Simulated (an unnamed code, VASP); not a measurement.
**Te2Mo: VASP beside the unnamed code**

Wanted: the spread between two codes on one cell, functional and k mesh. The cell is taken from a series of runs on this material, whose earlier steps may have relaxed, scaled, displaced or heated it; both programs get it as it stands.

Method: plane waves, with VASP 6.6.1 beside it; single point at r2SCAN, spin-orbit coupling, in the unnamed code.

### 1. Set-up

The cell holds 3 atoms: 1 Mo and 2 Te. Its edges and angles: a = 3.555 Å, b = 3.555 Å, c = 31.534 Å, α = 90.0°, β = 90.0°, γ = 120.0°. Vacuum lies along c.

### 2. The unnamed code: single point, r2SCAN, spin-orbit coupling

The unnamed code runs on its fully relativistic PAW (standard-fr) files.

With cell and atoms fixed, the geometry can't cause a difference; cores, projectors, grids and the points listed under the comparison can.

Input file input.yaml:

```yaml
crystal:
  lattice:
    - [3.5550790444, 0.0, 0.0]
    - [-1.7775395222, 3.0787887649, 0.0]
    - [0.0, 0.0, 31.5341825584]
  atoms:
    - { symbol: Mo, position: [0.3333333333, 0.6666666667, 0.2854045759] }
    - { symbol: Te, position: [0.6666666667, 0.3333333333, 0.3427368186] }
    - { symbol: Te, position: [0.6666666667, 0.3333333333, 0.2280723333] }
  periodic: [true, true, false]
kpoints:
  mp_grid: { grid: [12, 12, 1] }
  band_path:
    path: [[0.0, 0.0, 0.0], [0.5, 0.0, 0.0], [0.3333333333, 0.3333333333, 0.0]]
    npoints: 1
hamiltonian:
  xc: r2scan
scf:
  occupations: { method: fixed }
  n_extra_bands: 10
magnetization:
  noncollinear: true
  spin_orbit: true
output:
  eigenvalues: true
  forces: true
  stress: true
```

Launch:

```console
dft run input.yaml --threads 2 --pin off --max-ram 92160MiB --backend cuda --devices 1 --max-vram 13GiB --events-out ev --progress --plain --runs-dir out
```

Numbers of over 12 decimals in the logs are rounded to 6 here.

The program printed:

```text
scf.n_extra_bands = 10 over 46 filled bands (N_el = 46.0): the run solves 56 bands
GPUs: using 1 of 1 available (devices: 1).
Engine: dft, x86_64-unknown-linux-gnu
Pseudopotentials: kind: paw_fr
Pseudopotential: Mo, paw_fr, valence charge 14, recommended cutoff 500 eV (meta_gga), Mo.paw#standard-fr
Pseudopotential: Te, paw_fr, valence charge 16, recommended cutoff 500 eV (meta_gga), Te.paw#standard-fr
Functional definition: r2SCAN
  parameter k0 = 0.174
  parameter k1 = 0.065
  parameter a1 = 4.9479
  exchange = r2scan_x(k0 = k0, k1 = k1, a1 = a1)
  correlation = r2scan_c
non-collinear run that drives no moment, with spin-orbit: no starting moment large enough to seed its density (crystal.atoms[].spin), no starting occupations that ask for one, no magnetisation constraint and no magnetic field, so the semilocal B_xc is pinned to zero
device memory: the entry about to start is reckoned to put 5.2 GiB on a device that reports 49.7 GiB free (of which the cap on the GPU budget leaves the run 13.0 GiB)
GPU FFT provider: cuFFT
GPU libraries: cuBLAS 13.8.2, cuFFT 12.4.0, cuSOLVER 12.3.4
Crystal: 3 atoms, lattice volume = 345.152 Å³
Basis set: ecut = 500 eV, 8887 PW (Γ), exchange–correlation on 108×108×960 points (64 copies of the dense FFT grid, shifted against one another)
Bands: 56, of which v1, the nominal top of the filled ones, is band 46 counted from 1 (45 counted from 0)
Symmetry: 12 space group operations + 12 with time reversal
Magnetic group: BNS 187.210 (UNI 1440), of the structure as read, at distance tolerance 7.0e-5 Å
k-points: 19 of 144 (time reversal used)
Projection manifold: j_resolved (fully-relativistic pseudo-atomic orbitals)
Non-local potential: Mo, projectors of the file, l = 0: 3, l = 1: 4, l = 2: 4, l = 3: 2
Non-local potential: Te, projectors of the file, l = 0: 2, l = 1: 4, l = 2: 4, l = 3: 4
PAW form: soft (Blöchl's): semilocal exchange-correlation on the pseudo side does not see the compensation charge
PAW frozen core: Mo, regenerated for the run's functional (the file was generated under x = pbe(κ = 0.804, μ = 0.219515), c = pbe(β = 0.066725))
PAW frozen core: Te, regenerated for the run's functional (the file was generated under x = pbe(κ = 0.804, μ = 0.219515), c = pbe(β = 0.066725))
PAW one-centre angular grid: Mo, 590 points (default); XC on 224 Gauss nodes
PAW one-centre angular grid: Te, 590 points (default); XC on 224 Gauss nodes
Initial density: superposition of atomic densities (neutral atoms: chi_scale 0, normalization atom)
Initial wavefunctions: pseudopotential atomic-orbital guess
GPU buffer pool allocated for 174960 grid points (all kernels)
GPU transforms: local potential: pruned to the plane-wave sphere, on 25×25×240; band sums: pruned to the plane-wave sphere, on 27×27×240
Functional: x = r2scan, c = r2scan; τ floored in thin density (d = 2e-4 eV/Å³)
SCF iter   1: F=—  HF=-18930.083020 eV  |F-HF|=—  |Δ(HF+E_count)|=         —  Δρ=2.47e-2  dr2=3.00e0  dr2_τ=3.55e-2  dr2_m=0.00e0 (ungated)  ethr=3.10e-3  |M|=0.00e0 ∫|m|=0.00e0 μB  |m|>n=0.0e0 m-floor=0.0e0 τ_xc=0.0e0  β_m=0.30  ⟨swp⟩=7.5  Hψ=5128  notcnv=0  defer=104
preconditioner: auto → Resta (q_TF=auto, 1.950 Å⁻¹)  ε∞=2.1  [insulator: Δε(μ)=1.028 eV  Ē_g=8.108 eV  n_scr=18 (ndim 8)  ℏωp=8.5 eV  f_vac=0.747  ε∞_Penn≈2.1  vacuum switching on, ρ_ref=4.8e-3 e/Å³]
spin=Noncollinear: Resta preconditioning applied to the charge; magnetization (m_x, m_y, m_z) channels mix plain (no charge-response kernel on spin).
SCF iter   2: F=—  HF=-18929.649947 eV  |F-HF|=—  |Δ(HF+E_count)|=   4.33e-1  Δρ=1.00e-2  dr2=9.59e-1  dr2_τ=3.19e-2  dr2_m=0.00e0 (ungated)  ethr=3.10e-3  |M|=0.00e0 ∫|m|=0.00e0 μB  |m|>n=0.0e0 m-floor=0.0e0 τ_xc=0.0e0  β_m=0.31  ⟨swp⟩=4.0  Hψ=2435  notcnv=0  defer=104
SCF iter   3: F=—  HF=-18929.557966 eV  |F-HF|=—  |Δ(HF+E_count)|=   9.20e-2  Δρ=8.41e-3  dr2=2.53e-1  dr2_τ=2.49e-3  dr2_m=0.00e0 (ungated)  ethr=2.09e-3  |M|=0.00e0 ∫|m|=0.00e0 μB  |m|>n=0.0e0 m-floor=0.0e0 τ_xc=0.0e0  β_m=0.39  ⟨swp⟩=3.6  Hψ=1544  notcnv=0  defer=110
SCF iter   4: F=—  HF=-18929.554517 eV  |F-HF|=—  |Δ(HF+E_count)|=   3.45e-3  Δρ=3.01e-3  dr2=2.49e-2  dr2_τ=3.96e-4  dr2_m=0.00e0 (ungated)  ethr=5.50e-4  |M|=0.00e0 ∫|m|=0.00e0 μB  |m|>n=0.0e0 m-floor=0.0e0 τ_xc=0.0e0  β_m=0.66  ⟨swp⟩=3.1  Hψ=2345  notcnv=0  defer=114
SCF iter   5: F=—  HF=-18929.559545 eV  |F-HF|=—  |Δ(HF+E_count)|=   5.03e-3  Δρ=1.30e-3  dr2=8.35e-3  dr2_τ=1.78e-4  dr2_m=0.00e0 (ungated)  ethr=5.40e-5  |M|=0.00e0 ∫|m|=0.00e0 μB  |m|>n=0.0e0 m-floor=0.0e0 τ_xc=0.0e0  β_m=0.59  ⟨swp⟩=4.1  Hψ=2401  notcnv=0  defer=114
SCF iter   6: F=—  HF=-18929.558280 eV  |F-HF|=—  |Δ(HF+E_count)|=   1.27e-3  Δρ=4.07e-4  dr2=8.59e-4  dr2_τ=3.25e-6  dr2_m=0.00e0 (ungated)  ethr=1.82e-5  |M|=0.00e0 ∫|m|=0.00e0 μB  |m|>n=0.0e0 m-floor=0.0e0 τ_xc=0.0e0  β_m=0.79  ⟨swp⟩=3.8  Hψ=2266  notcnv=0  defer=114
SCF iter   7: F=—  HF=-18929.558067 eV  |F-HF|=—  |Δ(HF+E_count)|=   2.13e-4  Δρ=1.09e-4  dr2=6.03e-5  dr2_τ=7.17e-7  dr2_m=0.00e0 (ungated)  ethr=1.87e-6  |M|=0.00e0 ∫|m|=0.00e0 μB  |m|>n=0.0e0 m-floor=0.0e0 τ_xc=0.0e0  β_m=0.88  ⟨swp⟩=2.9  Hψ=1992  notcnv=0  defer=114
SCF iter   8: F=—  HF=-18929.558174 eV  |F-HF|=—  |Δ(HF+E_count)|=   1.07e-4  Δρ=1.23e-5  dr2=6.05e-7  dr2_τ=2.31e-8  dr2_m=0.00e0 (ungated)  ethr=1.31e-7  |M|=0.00e0 ∫|m|=0.00e0 μB  |m|>n=0.0e0 m-floor=0.0e0 τ_xc=0.0e0  β_m=0.93  ⟨swp⟩=3.6  Hψ=2340  notcnv=0  defer=113
SCF iter   9: F=—  HF=-18929.558174 eV  |F-HF|=—  |Δ(HF+E_count)|=   3.52e-7  Δρ=4.37e-6  dr2=1.09e-7  dr2_τ=9.74e-10  dr2_m=0.00e0 (ungated)  ethr=2.17e-10  |M|=0.00e0 ∫|m|=0.00e0 μB  |m|>n=0.0e0 m-floor=0.0e0 τ_xc=0.0e0  β_m=0.87  ⟨swp⟩=33.1  Hψ=10019  notcnv=0
SCF iter  10: F=-18929.558174 eV  HF=-18929.558174 eV  |F-HF|=8.73e-10  |Δ(HF+E_count)|=   4.07e-9  Δρ=6.55e-7  dr2=4.72e-9  dr2_τ=1.66e-11  dr2_m=0.00e0 (ungated)  ethr=2.17e-10  |M|=0.00e0 ∫|m|=0.00e0 μB  |m|>n=0.0e0 m-floor=0.0e0 τ_xc=0.0e0  ⟨swp⟩=6.2  Hψ=3574  notcnv=0
SCF 1 converged in 10 iterations: F = -18929.558174 eV  dr2 = 4.72e-9
  greatest PAW one-centre occupation: 0.997 electrons in one spin orbital (limit 2), on the Te atom at site 1 (counted from 0), in its partial waves of l = 2
device memory: the entry about to start is reckoned to put 1.9 GiB on a device that reports 67.6 GiB free (of which the cap on the GPU budget leaves the run 13.0 GiB)
NSCF: frozen V_eff on 3 k-points
SCF converged after 10 iterations
Magnetization: |M| = 0.0000 μB,  M = (+0.0000, +0.0000, +0.0000) μB
Absolute magnetization: 0.0000 μB (∫|m|)
  site 0: m = (+0.0000, +0.0000, +0.0000) μB, |m| = 0.0000 μB  (R = 1.13 Å)
  site 1: m = (+0.0000, +0.0000, +0.0000) μB, |m| = 0.0000 μB  (R = 1.13 Å)
  site 2: m = (+0.0000, +0.0000, +0.0000) μB, |m| = 0.0000 μB  (R = 1.13 Å)
Free energy (F): -18929.558174 eV
Harris-Foulkes:  -18929.558174 eV  (|F-HF|=8.73e-10)
Internal energy: -18929.558174 eV  (E = F + TS)
E sigma→0 (E₀):  -18929.558174 eV
Fermi energy:    -4.881786 eV
--- Per-component energies (eV) ---
  E_band       = -1399.704653
  E_kinetic    = 801.788309
  E_local      = -109088.784149  (includes V_loc(G=0)·N_el)
  E_nonlocal   = -476.270576
  E_hartree    = 54370.705578
  E_xc         = -408.814475
  E_vxc        = -479.457034  (∫ρ·V_xc dr)
  E_paw        = -12563.013593  (= ΣΔE_a)
  E_vpaw       = -929.137610  (= ΣTr[D̂ρ^β])
  E_aug_tail   = -0.000077  (compensation charges beyond the density's cutoff)
  E_vtau       = 30.761733  (kinetic-family band-sum trace: ∫τ·v_τ [+ j·A + Jᵃ·Aᵃ] dr)
  E_ewald      = 48434.456874
  E_core_change = 0.373935  (= ΣΔE_core)
  E_smearing   = -0.000000  (= −TS)
  E_closure    = -0.000000  (closes the sum)
  Σ components = -18929.558174   (vs F -18929.558174, Δ=0.00e0)
--- Forces (eV/Å), atoms counted from 1 ---
  atom   1  Mo     0.00000000    -0.00000000     0.00000000
  atom   2  Te    -0.00000000     0.00000000    -0.22023307
  atom   3  Te    -0.00000000     0.00000000     0.22023307
  max |Σ_I F_I| component: 5.78e-18 eV/Å
--- 2D stress c σ (N/m, compression-positive) ---
       -0.180799       0.000000       0.000000
        0.000000      -0.180799       0.000000
        0.000000       0.000000       0.000000
  P = ½ c Tr σ = -0.1808 N/m
--- Band table (eV; the first three rows and the last of 19) ---
  k-point 0: bands = [... 42 lower, -5.8453, -5.8453, -5.4343, -5.4343, -2.1779, -2.1779, -1.8514, -1.8514, ... 6 higher]
  k-point 1: bands = [... 42 lower, -5.8411, -5.8411, -5.4454, -5.4454, -2.3498, -2.3498, -2.2033, -2.2033, ... 6 higher]
  k-point 2: bands = [... 42 lower, -5.9113, -5.9113, -5.5379, -5.5379, -2.9468, -2.9468, -2.7027, -2.7027, ... 6 higher]
  k-point 18: bands = [... 42 lower, -6.9045, -6.8744, -5.1017, -4.8818, -3.8636, -3.8278, -3.0225, -2.9539, ... 6 higher]
  the weakly bound empty levels are not read free of the cell's end (spinor_tau)
```

The job ended after 15 s (1 × NVIDIA H100 80GB HBM3 (shared by up to 6 runs) with 2 threads of AMD EPYC 7R13 (Zen 3), shared host; peak memory 1.6 GiB).

The column dr2 measures how far the density is from self-consistency, as an energy; F and HF (Harris–Foulkes) agree once it is small.

### 3. VASP: single point, r2SCAN, spin-orbit coupling

The same cell, functional and mesh now go to VASP, with its own data sets.

Lines of VASP's logs that name or quote its potential files are left out.

Input file INCAR:

```
SYSTEM = Te2Mo
PREC = Accurate
ENCUT = 440
EDIFF = 1E-06
NELM = 200
ISMEAR = 0
SIGMA = 0.01
LREAL = .FALSE.
ALGO = Normal
METAGGA = R2SCAN
LASPH = .TRUE.
LNONCOLLINEAR = .TRUE.
MAGMOM = 0 0 0 0 0 0 0 0 0
NBANDS = 38
GGA_COMPAT = .FALSE.
LSORBIT = .TRUE.
LMAXMIX = 4
LORBIT = 11
LWAVE = .FALSE.
LCHARG = .FALSE.
ISIF = 2
LDIPOL = .TRUE.
IDIPOL = 3
DIPOL = 0.5 0.5 0.285
LVHAR = .TRUE.
EFERMI = MIDGAP
NELMDL = -8
LMIXTAU = .TRUE.
KPAR = 2
```

Input file POSCAR:

```
Te2Mo
1.0
    3.5550790444      0.0000000000      0.0000000000
   -1.7775395222      3.0787887649      0.0000000000
    0.0000000000      0.0000000000     31.5341825584
Mo Te
1 2
Direct
    0.3333333333      0.6666666667      0.2854045759
    0.6666666666      0.3333333334      0.3427368186
    0.6666666666      0.3333333334      0.2280723333
```

Input file KPOINTS:

```
Automatic mesh
0
Gamma
12 12 1
0 0 0
```

PAW data sets: Mo_sv and Te (PBE family, release 64).

Launch:

```console
mpirun -np 2 vasp_ncl
```

The program printed:

```text
[banner, memory and clock lines left out]
running    2 mpi-ranks, on    1 nodes
 distrk:  each k-point on    1 cores,    2 groups
 distr:  one band on    1 cores,    1 groups

 POSCAR found type information on POSCAR MoTe
 POSCAR found :  2 types and       3 ions
|                                                                             |
|               ----> ADVICE to this user running VASP <----                  |
|                                                                             |
|     You enforced a specific xc type in the INCAR file but a different       |
|     [... a line on the potential file left out ...]
|     I HOPE YOU KNOW WHAT YOU ARE DOING!                                     |
|                                                                             |

 LDA part: xc-table for (None), standard interpolation
 POSCAR, INCAR and KPOINTS ok, starting setup
 FFT: planning ... GRIDC
 FFT: planning ... GRID_SOFT
 FFT: planning ... GRID
 WAVECAR not read
 entering main loop
       N       E                     dE             d eps       ncg     rms          rms(c)
DAV:   1     0.127216766823E+03    0.12722E+03   -0.10561E+04  2916   0.872E+02
DAV:   2    -0.675435342655E+02   -0.19476E+03   -0.18861E+03  3292   0.218E+02
DAV:   3    -0.854679763552E+02   -0.17924E+02   -0.17586E+02  3120   0.614E+01
DAV:   4    -0.860268497832E+02   -0.55887E+00   -0.55210E+00  3076   0.111E+01
DAV:   5    -0.860384400263E+02   -0.11590E-01   -0.11587E-01  3056   0.176E+00
DAV:   6    -0.860386967054E+02   -0.25668E-03   -0.25667E-03  3092   0.234E-01
DAV:   7    -0.860387065442E+02   -0.98388E-05   -0.98384E-05  3116   0.461E-02
DAV:   8    -0.860387069813E+02   -0.43714E-06   -0.43693E-06  2634   0.858E-03    0.169E+01
DAV:   9    -0.742503784415E+02    0.11788E+02   -0.36809E+00  2388   0.185E+01    0.611E+00
DAV:  10    -0.774708136799E+02   -0.32204E+01   -0.98719E-01  2618   0.744E+00    0.387E+00
DAV:  11    -0.784421537448E+02   -0.97134E+00   -0.48930E-01  2490   0.573E+00    0.265E+00
DAV:  12    -0.785762254795E+02   -0.13407E+00   -0.62362E-02  2646   0.155E+00    0.118E+00
DAV:  13    -0.787816006474E+02   -0.20538E+00   -0.45194E-02  2808   0.219E+00    0.378E-01
DAV:  14    -0.788922214191E+02   -0.11062E+00   -0.94427E-03  2506   0.103E+00    0.287E-01
[...]
DAV:  67    -0.780931725637E+02    0.35527E-02   -0.79230E-04  2372   0.223E-01    0.599E-02
DAV:  68    -0.780865203722E+02    0.66522E-02   -0.44873E-03  2364   0.544E-01    0.628E-02
DAV:  69    -0.780936116246E+02   -0.70913E-02   -0.12252E-03  2356   0.279E-01    0.957E-02
DAV:  70    -0.780822321372E+02    0.11379E-01   -0.56493E-03  2356   0.614E-01    0.527E-02
DAV:  71    -0.780778214883E+02    0.44106E-02   -0.99887E-04  2796   0.275E-01    0.419E-02
DAV:  72    -0.780778764560E+02   -0.54968E-04   -0.12334E-05  2640   0.188E-02    0.490E-02
DAV:  73    -0.780785312783E+02   -0.65482E-03   -0.22420E-05  2126   0.411E-02    0.571E-02
DAV:  74    -0.780785302901E+02    0.98823E-06   -0.15002E-06  2264   0.108E-02
   1 F= -.78078530E+02 E0= -.78078530E+02  d E =0.000000E+00  mag=     0.0000    -0.0000     0.0000
```

### A fault in the set-up: the electronic cycle stopped too early

The electronic cycle of VASP's single point in step 3 ended like this:

```text
DAV:  72    -0.780778764560E+02   -0.54968E-04   -0.12334E-05  2640   0.188E-02    0.490E-02
DAV:  73    -0.780785312783E+02   -0.65482E-03   -0.22420E-05  2126   0.411E-02    0.571E-02
DAV:  74    -0.780785302901E+02    0.98823E-06   -0.15002E-06  2264   0.108E-02
```

It met EDIFF = 1e-06 eV while the density's residual, rms(c) in the last column, was still 0.0057. EDIFF only tests the change in energy from one step to the next, and that can pause while the density is still moving.

The rerun has a tighter EDIFF. Changes to INCAR:

```diff
-EDIFF = 1E-06
+EDIFF = 1E-08
-NELM = 200
+NELM = 300
```

VASP rounds the bands to 40 for these ranks. Started by `mpirun -np 16 vasp_ncl`, it ends with:

```text
DAV: 261    -0.780506336474E+02   -0.51669E-06   -0.58324E-08  2648   0.241E-03    0.222E-03
DAV: 262    -0.780506325899E+02    0.10576E-05   -0.89357E-09  2104   0.110E-03    0.224E-03
DAV: 263    -0.780506325893E+02    0.58299E-09    0.50044E-10  1552   0.575E-04
   1 F= -.78050633E+02 E0= -.78050633E+02  d E =0.000000E+00  mag=    -0.0000    -0.0000     0.0000
```

Before and after:

| run | EDIFF (eV) | last rms(c) | energy (eV) | gap (eV) |
| --- | --- | --- | --- | --- |
| first run | 1e-06 | 5.7e-03 | -78.0785 | 1.029 |
| the same again | 1e-06 | 2.1e-03 | -78.0530 | 1.022 |
| rerun | 1e-08 | 2.2e-04 | -78.0506 | 1.021 |

The first run was on 2 MPI ranks of Intel Xeon 6975P-C (Granite Rapids), shared host. The new runs used another build of VASP 6.6.1, on 16 MPI ranks of AMD EPYC (Zen 4) in a virtual machine, shared host.

The energy goes from -78.0785 to -78.0506 eV. These values supersede the first ones. Other numbers and conclusions that rest on the first run may be off too.

(Part 1 of 2 ends here.)

[Lines on the potential files, build, host, timing and source positions are cut from VASP's logs without a mark.]

[Logs are printed without paths, hosts, clocks, repeated set-up lines and the standing remarks that a program may print on its own settings, such as how far it seeks lower states.]

[Hosts, paths, dates, database ids (printed as entryN), source tags and the programs' standing remarks are cut or masked in the printed files.]
